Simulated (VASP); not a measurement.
# GaAs (R3m) in VASP: dielectric tensor with r2SCAN

Aim: the dielectric tensor of GaAs with r2SCAN.

Everything below comes from runs of VASP 6.6.1. Logs are shortened: lines on timing, memory, paths and dates and some standing lists are left out, and cuts for length are marked.

## 1. The cell of the first run

It takes space group R3m (No. 160, trigonal). Conventional cell: a = 3.846 Å, b = 3.846 Å, c = 9.994 Å, α = 90.00°, β = 90.00°, γ = 120.00°. Ga (site symmetry 3m) has 4 As at 2.39 to 2.44 Å within 3.2 Å. As (site symmetry 3m) has 4 Ga at 2.39 to 2.44 Å within 3.2 Å.

## 2. Dielectric tensor, r2SCAN (epitaxial 111 strain -4.0%)

Input file INCAR:

```
SYSTEM = GaAs
PREC = Accurate ; ENCUT = 520
EDIFF = 1E-8 ; ISMEAR = 0
SIGMA = 0.01 ; LREAL = .False.
LASPH = .True. ; NELM = 100
ALGO = Normal ; ISIF = 2
LWAVE = .False. ; LCHARG = .False.
METAGGA = R2SCAN ; LMIXTAU = .True.
LCALCEPS = .True.
```

Input file KPOINTS:

```
regular mesh
0
Gamma
  6 6 6
  0 0 0
```

Input file POSCAR:

```
GaAs
1.0
    0.1100864723      2.8298481639      2.8298481639
    2.8298481639      0.1100864723      2.8298481639
    2.8298481639      2.8298481639      0.1100864723
Ga As
1 1
Direct
    0.0028271309      0.0028271309      0.0028271309
    0.2471728691      0.2471728691      0.2471728691
```

Potentials or basis: VASP PAW PBE potentials, release 64 (Ga_d, As).

On the command line:

```sh
> cat potpaw_PBE.64/Ga_d/POTCAR potpaw_PBE.64/As/POTCAR > POTCAR
> mpirun -np 1 vasp_std > vasp.out
```

OUTCAR:

```text
SYSTEM = GaAs
   PREC = Accurate
   ENCUT = 520
   EDIFF = 1E-8
   ISMEAR = 0
   LREAL = .False.
   LASPH = .True.
   NELM = 100
   ISIF = 2
   METAGGA = R2SCAN

 ion  position               nearest neighbor table
   1  0.003  0.003  0.003-   2 2.39   2 2.39   2 2.39   2 2.44
   2  0.247  0.247  0.247-   1 2.39   1 2.39   1 2.39   1 2.44

  LATTYP: Found a trigonal (rhomboedric) cell.
 ALAT       =     4.0035234847
 COS(alpha) =     0.5384944333

  Lattice vectors:

 A1 = (   0.1100864723,   2.8298481639,   2.8298481639)
 A2 = (   2.8298481639,   0.1100864723,   2.8298481639)
 A3 = (   2.8298481639,   2.8298481639,   0.1100864723)

Analysis of symmetry for initial positions (statically):
=====================================================================
 Subroutine PRICEL returns:
 Original cell was already a primitive cell.

 Routine SETGRP: Setting up the symmetry group for a
 trigonal (rhombohedral) supercell.

 Subroutine GETGRP returns: Found  6 space group operations
 (whereof  6 operations were pure point group operations)
 out of a pool of 12 trial point group operations.

The static configuration has the point symmetry C_3v.

Analysis of symmetry for dynamics (positions and initial velocities):
=====================================================================
 Subroutine PRICEL returns:
 Original cell was already a primitive cell.

 Routine SETGRP: Setting up the symmetry group for a
 trigonal (rhombohedral) supercell.

 Subroutine GETGRP returns: Found  6 space group operations
 (whereof  6 operations were pure point group operations)
 out of a pool of 12 trial point group operations.

The dynamic configuration has the point symmetry C_3v.

 Subroutine INISYM returns: Found  6 space group operations
 (whereof  6 operations are pure point group operations),
 and found     1 'primitive' translations

----------------------------------------------------------------------------------------

                                     Primitive cell

  volume of cell :      42.6797

  direct lattice vectors                    reciprocal lattice vectors
     0.110086472  2.829848164  2.829848164    -0.187347265  0.180332007  0.180332007
     2.829848164  0.110086472  2.829848164     0.180332007 -0.187347265  0.180332007
     2.829848164  2.829848164  0.110086472     0.180332007  0.180332007 -0.187347265

  length of vectors
     4.003523485  4.003523485  4.003523485     0.316446304  0.316446304  0.316446304

  position of ions in fractional coordinates (direct lattice)
     0.002827131  0.002827131  0.002827131
     0.247172869  0.247172869  0.247172869

  ion indices of the primitive-cell ions
   primitive index   ion index
                 1           1
                 2           2

----------------------------------------------------------------------------------------

 KPOINTS: regular mesh

Automatic generation of k-mesh.
 Grid dimensions read from file:
 generate k-points for:    6    6    6

 Generating k-lattice:

  Cartesian coordinates                     Fractional coordinates (reciprocal lattice)
    -0.031224544  0.030055335  0.030055335     0.166666667  0.000000000 -0.000000000
     0.030055335 -0.031224544  0.030055335     0.000000000  0.166666667 -0.000000000
     0.030055335  0.030055335 -0.031224544     0.000000000  0.000000000  0.166666667

  Length of vectors
     0.052741051  0.052741051  0.052741051

  Shift w.r.t. Gamma in fractional coordinates (k-lattice)
     0.000000000  0.000000000  0.000000000

 Subroutine IBZKPT returns following result:
 ===========================================

 Found     32 irreducible k-points:

 Following reciprocal coordinates:
            Coordinates               Weight
  0.000000  0.000000  0.000000      1.000000
  0.166667 -0.000000 -0.000000      6.000000
  0.333333  0.000000  0.000000      6.000000
  0.500000  0.000000  0.000000      3.000000
  0.166667  0.166667  0.000000      6.000000
  0.333333  0.166667 -0.000000     12.000000
[... 16 lines left out ...]
  0.500000  0.500000  0.166667      6.000000
 -0.333333  0.500000  0.166667     12.000000
 [... further k-points ...]
   k-points           NKPTS =     32   k-points in BZ     NKDIM =     32   number of bands    NBANDS=     13
   number of dos      NEDOS =    301   number of ions     NIONS =      2
   total plane-waves  NPLWV =  27000
   dimension x,y,z NGX =    30 NGY =   30 NGZ =   30
   dimension x,y,z NGXF=    60 NGYF=   60 NGZF=   60
   ions per type =               1   1
   NGX,Y,Z   is equivalent  to a cutoff of  12.46, 12.46, 12.46 a.u.
   NGXF,Y,Z  is equivalent  to a cutoff of  24.91, 24.91, 24.91 a.u.
 SYSTEM =  GaAs
   PREC   = accura    normal or accurate (medium, high low for compatibility)
   ISTART =      0    job   : 0-new  1-cont  2-samecut
   ICHARG =      2    charge: 1-file 2-atom 10-const
   ISPIN  =      1    spin polarized calculation?
   LNONCOLLINEAR =      F non collinear calculations
   LSORBIT =      F    spin-orbit coupling
   LASPH  =      T    aspherical Exc in radial PAW
   ENCUT  =  520.0 eV  38.22 Ry    6.18 a.u.   7.44  7.44  7.44*2*pi/ulx,y,z
   NELM   =    100;   NELMIN=  2; NELMDL= -5     # of ELM steps
   EDIFF  = 0.1E-07   stopping-criterion for ELM
   LREAL  =      F    real-space projection
   EDIFFG = 0.1E-06   stopping-criterion for IOM
   NSW    =      0    number of steps for IOM
   IBRION =     -1    ionic relax: 0-MD 1-quasi-New 2-CG
   NFREE  =      0    steps in history (QN), initial steepest desc. (CG)
   ISIF   =      2    stress and relaxation
   ISYM   =      2    0-nonsym 1-usesym 2-fastsym
   POTIM  = 0.5000    time-step for ionic-motion
   TEBEG  =    0.0;   TEEND  =   0.0 temperature during run
   PSTRESS=    0.0 pullay stress
   NELECT =      18.0000    total number of electrons
   NUPDOWN=      -1.0000    fix difference up-down
   EMIN   =  10.00;   EMAX   =-10.00  energy-range for DOS
   EFERMI =   0.00;   METHOD = LEGACY
   ISMEAR =     0;   SIGMA  =   0.01  broadening in eV -4-tet -1-fermi 0-gaus
   EFERMI_NEDOS =   21; number of points for ismear=-14 and -15
   IALGO  =     38    algorithm
   IMIX   =      4    mixing-type and parameters
     AMIX     =   0.40;   BMIX     =  1.00
     AMIX_MAG =   1.60;   BMIX_MAG =  1.00
  volume/ion in A,a.u.               =      21.34       144.01
  Fermi-wavevector in a.u.,A,eV,Ry     =   1.227699  2.320015 20.507315  1.507245
  Thomas-Fermi vector in A             =   2.362653
   LORBIT       =      0    0 simple, 1 ext, 2 COOP (PROOUT), +10 PAW based schemes
   METAGGA = R2SCAN    functional components
   LHFCALC =     F    Hartree Fock is set to
   AEXX    =    0.0000 exact exchange contribution
   IVDW    =     0    specifies the selected vdW correction
   LEPSILON=     F    determine dielectric tensor
   LRPA    =     F    only Hartree local field effects (RPA)
   LRPA       =     F
 non-spin polarized calculation
 Gauss-broadening in eV      SIGMA  =   0.01
  energy-cutoff  :      520.00
  volume of cell :       42.68
 maximum number of plane-waves:      1165
 NGX is ok and might be reduce to    30
   NGX = 15   NGY = 15   NGZ = 15

 number of electron      17.9999999 magnetization

 Free energy of the ion-electron system (eV)
  ---------------------------------------------------
  ext. energy  EPLUGINS =         0.00000000
  ---------------------------------------------------
  free energy    TOTEN  =       -26.94713277 eV

  energy without entropy =      -26.94713277  energy(sigma->0) =      -26.94713277

 E-fermi :   4.4976     XC(G=0): -10.5315

 val. band max:        4.4465454572   @ k =   0.0000   0.0000   0.0000
 cond. band min:   10000.0000000000   @ k =   0.0000   0.0000   0.0000
 fundamental gap:   9995.5534545428
 Fermi energy:         4.4975961833

 k-point     1 :       0.0000    0.0000    0.0000
  band No.  band energies     occupation
      1     -11.1141      2.00000
      2     -11.1132      2.00000
      3     -11.1114      2.00000
      4     -11.0078      2.00000
      5     -11.0078      2.00000
      6      -9.4023      2.00000
      7       3.8358      2.00000
      8       4.4464      2.00000
      9       4.4465      2.00000
     10   10000.0000      0.00000
     11   10000.0000      0.00000
     12   10000.0000      0.00000
     13   10000.0000      0.00000

 k-point     2 :       0.1667   -0.0000   -0.0000
  band No.  band energies     occupation
      1     -11.1503      2.00000
      2     -11.1054      2.00000
      3     -11.1028      2.00000
      4     -11.0090      2.00000
      5     -11.0072      2.00000
      6      -9.0206      2.00000
      7       1.6400      2.00000
      8       3.5048      2.00000
      9       3.9707      2.00000
     10   10000.0000      0.00000
     11   10000.0000      0.00000
     12   10000.0000      0.00000
     13   10000.0000      0.00000

 k-point     3 :       0.3333    0.0000    0.0000
  band No.  band energies     occupation
      1     -11.2080      2.00000
      2     -11.0925      2.00000
      3     -11.0889      2.00000
      4     -11.0085      2.00000
      5     -11.0027      2.00000
      6      -8.0326      2.00000
      7      -1.3767      2.00000
      8       2.9307      2.00000
      9       3.2975      2.00000
     10   10000.0000      0.00000
     11   10000.0000      0.00000
     12   10000.0000      0.00000
     13   10000.0000      0.00000
[... 305 lines left out ...]
 k-point    23 :       0.5000    0.5000    0.1667
  band No.  band energies     occupation
      1     -11.2450      2.00000
      2     -11.0621      2.00000
      3     -11.0584      2.00000
      4     -11.0318      2.00000
      5     -10.9959      2.00000
      6      -6.8918      2.00000
      7      -2.5386      2.00000
      8       0.4894      2.00000
      9       1.8642      2.00000
     10   10000.0000      0.00000
     11   10000.0000      0.00000
     12   10000.0000      0.00000
     13   10000.0000      0.00000

 k-point    24 :      -0.3333    0.5000    0.1667
  band No.  band energies     occupation
      1     -11.2507      2.00000
      2     -11.0677      2.00000
      3     -11.0526      2.00000
      4     -11.0277      2.00000
      5     -10.9980      2.00000
      6      -6.4455      2.00000
      7      -2.8649      2.00000
      8       0.4597      2.00000
      9       0.7697      2.00000
     10   10000.0000      0.00000
     11   10000.0000      0.00000
     12   10000.0000      0.00000
     13   10000.0000      0.00000

 [... further k-points ...]

------------------------ aborting loop because EDIFF is reached ----------------------------------------

            Ionic dipole moment: p[ion]=(     7.34272     7.34272     7.34272 ) |e| Angst

 Total electronic dipole moment: p[elc]=(    -0.12419    -0.12419    -0.10278 ) |e| Angst

 MACROSCOPIC STATIC DIELECTRIC TENSOR (including local field effects)
 ------------------------------------------------------
          10.471667     0.392284     0.392284
           0.392284    10.471667     0.392284
           0.392284     0.392284    10.471667
 ------------------------------------------------------

 PIEZOELECTRIC TENSOR (including local field effects) (e Angst)
          XX          YY          ZZ          XY          YZ          ZX
  --------------------------------------------------------------------------------
  x     0.18838    -0.20111    -0.20111    -0.03316    -2.08209    -0.03312
  y    -0.20111     0.18838    -0.20111    -0.03312    -0.03316    -2.08209
  z    -0.20111    -0.20111     0.18838    -2.08209    -0.03312    -0.03316

 PIEZOELECTRIC TENSOR (including local field effects) (C/m^2)
          XX          YY          ZZ          XY          YZ          ZX
  --------------------------------------------------------------------------------
  x     0.07072    -0.07550    -0.07550    -0.01245    -0.78161    -0.01243
  y    -0.07550     0.07072    -0.07550    -0.01243    -0.01245    -0.78161
  z    -0.07550    -0.07550     0.07072    -0.78161    -0.01243    -0.01245

 BORN EFFECTIVE CHARGES (including local field effects) (in |e|, cummulative output)
 ---------------------------------------------------------------------------------
 ion    1
    1     2.04258     0.09556     0.09556
    2     0.09556     2.04258     0.09556
    3     0.09556     0.09556     2.04258
 ion    2
    1    -2.04258    -0.09556    -0.09556
    2    -0.09556    -2.04258    -0.09556
    3    -0.09556    -0.09556    -2.04258

  FORCE on cell =-STRESS in cart. coord.  units (eV):
  Direction    XX          YY          ZZ          XY          YZ          ZX
  --------------------------------------------------------------------------------------
  -------------------------------------------------------------------------------------
  Total        1.4678470      1.4678470      1.4678470     -0.7132416     -0.7132416     -0.7132416
  in kB       55.1023615     55.1023615     55.1023615    -26.7747911    -26.7747911    -26.7747911
  external PRESSURE =      55.1023615 kB  Pullay stress =       0.0000000 kB

 VOLUME and BASIS-vectors are now :
 -----------------------------------------------------------------------------
  energy-cutoff  :      520.00
  volume of cell :       42.68
      direct lattice vectors                 reciprocal lattice vectors
     0.110086472  2.829848164  2.829848164    -0.187347265  0.180332007  0.180332007
     2.829848164  0.110086472  2.829848164     0.180332007 -0.187347265  0.180332007
     2.829848164  2.829848164  0.110086472     0.180332007  0.180332007 -0.187347265

 POSITION                                       TOTAL-FORCE (eV/Angst)
 -----------------------------------------------------------------------------------
      0.01631      0.01631      0.01631        -0.006289     -0.006289     -0.006289
      1.42613      1.42613      1.42613         0.006289      0.006289      0.006289
 -----------------------------------------------------------------------------------
    total drift:                               -0.001332     -0.001332     -0.001332

  FREE ENERGIE OF THE ION-ELECTRON SYSTEM (eV)
  ---------------------------------------------------
  free  energy   TOTEN  =       -26.9471327688 eV

  energy  without entropy=      -26.9471327688  energy(sigma->0) =      -26.94713277
```

Run time: 46 min. Hardware: 1 thread of Intel Xeon Platinum 8375C at 2.90GHz (Ice Lake), shared host; peak memory 0.32 GiB.

Results:

| Property | Result |
| --- | --- |
| Band gap on the k mesh | 1.07 eV |
| Electronic dielectric tensor (diagonal) | 10.47 |
| Born charges (mean of the diagonal) | Ga +2.04; As -2.04 e |

Electronic dielectric tensor:
```
10.47  0.39  0.39
 0.39 10.47  0.39
 0.39  0.39 10.47
```

Born effective charge tensors (e):
atom 1, Ga
```
2.04 0.10 0.10
0.10 2.04 0.10
0.10 0.10 2.04
```
atom 2, As
```
-2.04 -0.10 -0.10
-0.10 -2.04 -0.10
-0.10 -0.10 -2.04
```

Dipole moments of the cell (e·Å, modulo the quantum; the electronic one includes what the last applied field induces): ionic 7.343, 7.343, 7.343; electronic -0.124, -0.124, -0.103

Caveat: the cell differs from its parent crystal (epitaxial 111 strain -4.0%); the PAW data sets were made with another functional, which shifts forces and pressure a little.

Where the log of VASP gives a gap of about 10000 eV, its empty bands hold a placeholder energy. The results here don't use that gap.

Refining the calculation:

The output of the VASP run above holds a warning:

```
One or more components of EFIELD_PEAD are too large for comfort. In
all probability, you are too near to the onset of Zener tunneling.
Possible SOLUTIONS:
) Choose a smaller electric field.
) Use a less dense grid of k-points.
```

The finite field is too strong for this gap and k mesh. Near the onset of Zener tunnelling the polarised state is no longer stable, and the response needn't be linear. A weaker field also needs a tight EDIFF, as the signal shrinks with it.

The run was repeated with this line in the INCAR, and nothing else changed:

```
EFIELD_PEAD = 0.002 0.002 0.002
```

The warning no longer appears.

|  | first run | second run |
| --- | --- | --- |
| electronic dielectric constant, mean of the diagonal | 10.47 | 10.36 |
| largest Born charge in size, mean of the diagonal (e) | 2.04 | 2.04 |

With the change the dielectric constant falls by 0.11 (1.1 %). The weaker field's signal is nearer the noise of the electronic convergence, so the difference is a guide to the uncertainty rather than a correction.

Both runs used VASP 6.6.1, the later one in a build with local bug fixes that don't change this comparison. The second took 18 min on one core of an Intel Xeon Platinum 8375C, on a shared host.
